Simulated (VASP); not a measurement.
A run of VASP 6.6.1 is set up as follows.

Contents of INCAR:

```
SYSTEM = Dy2H
ALGO = Normal ; EDIFF = 1E-7
EDIFFG = -0.08 ; ENCUT = 500
GGA = PE ; GGA_COMPAT = .FALSE.
IBRION = 2 ; ISIF = 3
ISMEAR = 0 ; LASPH = .TRUE.
LCHARG = .FALSE. ; LMAXMIX = 6
LREAL = .FALSE. ; LWAVE = .FALSE.
NELM = 200 ; NELMIN = 4
NSW = 36 ; PREC = Accurate
SIGMA = 0.2
```

KPOINTS

```
k-points
0
G
  3 3 5
  0 0 0
```

POSCAR

```
Dy2H
1.0
    5.8143321600      0.0000000000      0.0000000000
    0.0000000000      5.8143321600      0.0000000000
    0.0000000000      0.0000000000      3.6168810300
Dy H
4 2
Direct
    0.2540324900      0.7540324900      0.9481729300
    0.7459675100      0.2459675100      0.9481729300
    0.2459675100      0.2540324900      0.9481729300
    0.7540324900      0.7459675100      0.9481729300
    0.5000000000      0.0000000000      0.7429959700
    0.0000000000      0.5000000000      0.7429959700
```

Potentials or basis: VASP PAW PBE potentials, release 64 (Dy_3, H), 4f in core.

Run with:

```sh
$ cat potpaw_PBE.64/Dy_3/POTCAR potpaw_PBE.64/H/POTCAR > POTCAR
$ mpirun -np 1 vasp_std > vasp.out
```

Q: Predict the relaxed cell.

A: a = 6.460 Å, b = 6.460 Å, c = 3.430 Å, α = 90.00°, β = 90.00°, γ = 90.00°.

Q: What does it give for the space group after relaxing (to 0.1 Å)?

A: P4/mmm (No. 123).

Final structure:
```
Dy H
1.0
     6.46021    0.00000    0.00000
     0.00000    6.46021    0.00000
     0.00000    0.00000    3.42977
Dy H
4 2
Cartesian
  1.6140 4.8441 3.0237
  4.8462 1.6161 3.0237
  1.6161 1.6140 3.0237
  4.8441 4.8462 3.0237
  3.2301 0.0000 3.0050
  0.0000 3.2301 3.0050
```

Caveat: the k points lie up to 0.37 Å⁻¹ apart in the final cell; the electronic state changed during the relaxation; the highest band isn't always empty, so the run may have too few bands; spin-orbit coupling is left out, which moves the levels of the heavy elements; the 4f electrons are frozen in the core, so they carry no moment and show no levels. Spin polarisation is off, so any magnetic state and its effect on volume and gap are missing.

The PBE cell relaxation behind this (6 atoms in its input) needed 2.1 min of wall time on one MPI rank of Intel Xeon 6975P-C (Granite Rapids). The host was shared with other jobs, which can slow a run.

Refining the calculation:

There is a warning in the output of the VASP run above:

```
Your highest band is occupied at some k-points! Unless you are
performing a calculation for an insulator or semiconductor, without
unoccupied bands, you have included TOO FEW BANDS!! Please increase
the parameter NBANDS in file INCAR to ensure that the highest band
is unoccupied at all k-points. It is always recommended to include
a few unoccupied bands to accelerate the convergence of
molecular-dynamics runs (even for insulators or semiconductors),
since the presence of unoccupied bands improves wavefunction
prediction and helps to suppress 'band-crossings'.
```

With 23 bands the highest one wasn't always empty. A run without an empty band can't tell whether further states should be occupied, and if they should, its results are off.

So the calculation was run again with this line in the INCAR, and nothing else changed:

```
NBANDS = 33
```

The warning no longer appears.

|  | first run | second run |
| --- | --- | --- |
| relaxed volume per atom (Å³) | 23.86 | 23.56 |
| relaxed length of the first cell vector (Å) | 6.460 | 6.448 |
| relaxed length of the third cell vector (Å) | 3.430 | 3.400 |

With the change the relaxed volume per atom shrinks by 0.30 Å³ (1.3 %). A relaxation stops anywhere within its force threshold, so in a soft cell part of that change may come from there. As far as this setting goes, the second run's values are the better ones. But the second run ends far from its input cell, whose plane waves it kept, so it should be relaxed again from there. The other settings and the input cell are as before, and weren't tested.

Both runs used VASP 6.6.1, the later one in a build with local bug fixes that don't change this comparison. The second took 159 s on one core of an Intel Xeon 6975P-C, on a shared host.
